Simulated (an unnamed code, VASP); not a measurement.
**MgO in VASP and in the unnamed code**

File INCAR:

```
  PREC = Accurate
  ENCUT = 600
  EDIFF = 1E-6
  ISMEAR = 0
  SIGMA = 0.05
  LREAL = False
  LASPH = True
  NELM = 120
  ALGO = Normal
  ISIF = 2
  LWAVE = False
  LCHARG = False
  NBANDS = 24
  GGA_COMPAT = False
```

File KPOINTS:

```
regular mesh
0
Gamma
  12 12 6
```

Contents of POSCAR:

```
MgO
1.0
    3.4301361268      0.0000000000      0.0000000000
   -1.7150680634      2.9705850243      0.0000000000
    0.0000000000      0.0000000000      4.3161737560
Mg O
2 2
Direct
    0.6666666667      0.3333333333      0.7500000000
    0.3333333333      0.6666666667      0.2500000000
    0.6666666667      0.3333333333      0.2500000000
    0.3333333333      0.6666666667      0.7500000000
```

Input for the unnamed code:

```yaml
crystal:
  lattice:
    - [3.4301361268, 0.0, 0.0]
    - [-1.7150680634, 2.9705850243, 0.0]
    - [0.0, 0.0, 4.316173756]
  atoms:
    - { symbol: Mg, position: [0.6666666667, 0.3333333333, 0.75] }
    - { symbol: Mg, position: [0.3333333333, 0.6666666667, 0.25] }
    - { symbol: O, position: [0.6666666667, 0.3333333333, 0.25] }
    - { symbol: O, position: [0.3333333333, 0.6666666667, 0.75] }
basis:
  ecutwfc: 420
kpoints:
  mp_grid: { grid: [12, 12, 6] }
hamiltonian:
  xc: lda
scf:
  occupations: { method: gaussian, width: 0.05 }
output:
  forces: true
  stress: true
  eigenvalues: true
```

Alike in both runs: task single point; functional LDA; k mesh 12 × 12 × 6; occupations gaussian, width 0.05 eV; no spin polarisation.

```csv
,VASP,unnamed code
version,VASP 6.6.1,unnamed code
potentials or method,"VASP PAW LDA potentials, release 64 (Mg_sv, O), cutoff 600 eV","scalar-relativistic, plane waves, PAW"
valence electrons in the cell,32,32
```

```tsv
	VASP	unnamed code	unnamed code less VASP
gap on the k mesh at the Fermi level (eV)	3.29	3.28	-0.010
least direct gap on the mesh (eV)	3.29	3.28	-0.010
```

LDA's correlation is that of Perdew and Zunger in VASP and of Perdew and Wang (1992) in the unnamed code.

Noted on VASP's run: the cutoff is short for stress, so the pressure is rough.

A closer look at the VASP input:

A setting needs another look in the VASP run above. ENCUT = 600 eV leaves little margin over the default cutoff (ENMAX) of the Mg_sv potential. An incomplete basis shows most in the stress, where it acts as a false pressure (Pulay stress), and so also in a relaxed cell. The usual choice for stresses is about 1.3 times the largest ENMAX.

The run was repeated with this line in the INCAR, all else as before:

```
ENCUT = 650
```

|  | first run | second run |
| --- | --- | --- |
| pressure (GPa) | -3.42 | -3.75 |
| gap on the k mesh (eV) | 3.29 | 3.29 |

With the change the pressure falls by 0.33 GPa. As far as this setting goes, the second run's values are the better ones. The other settings and the input cell are as before, and weren't tested.

Both runs used VASP 6.6.1, the later one in a build with local bug fixes that don't change this comparison.

Launch commands:

- VASP: `mpirun -np 1 vasp_std > vasp.out`
- unnamed code: `dft run input.yaml --threads 1 --pin off --max-ram 2560MiB --backend cpu --events-out ev --progress --plain --runs-dir out`
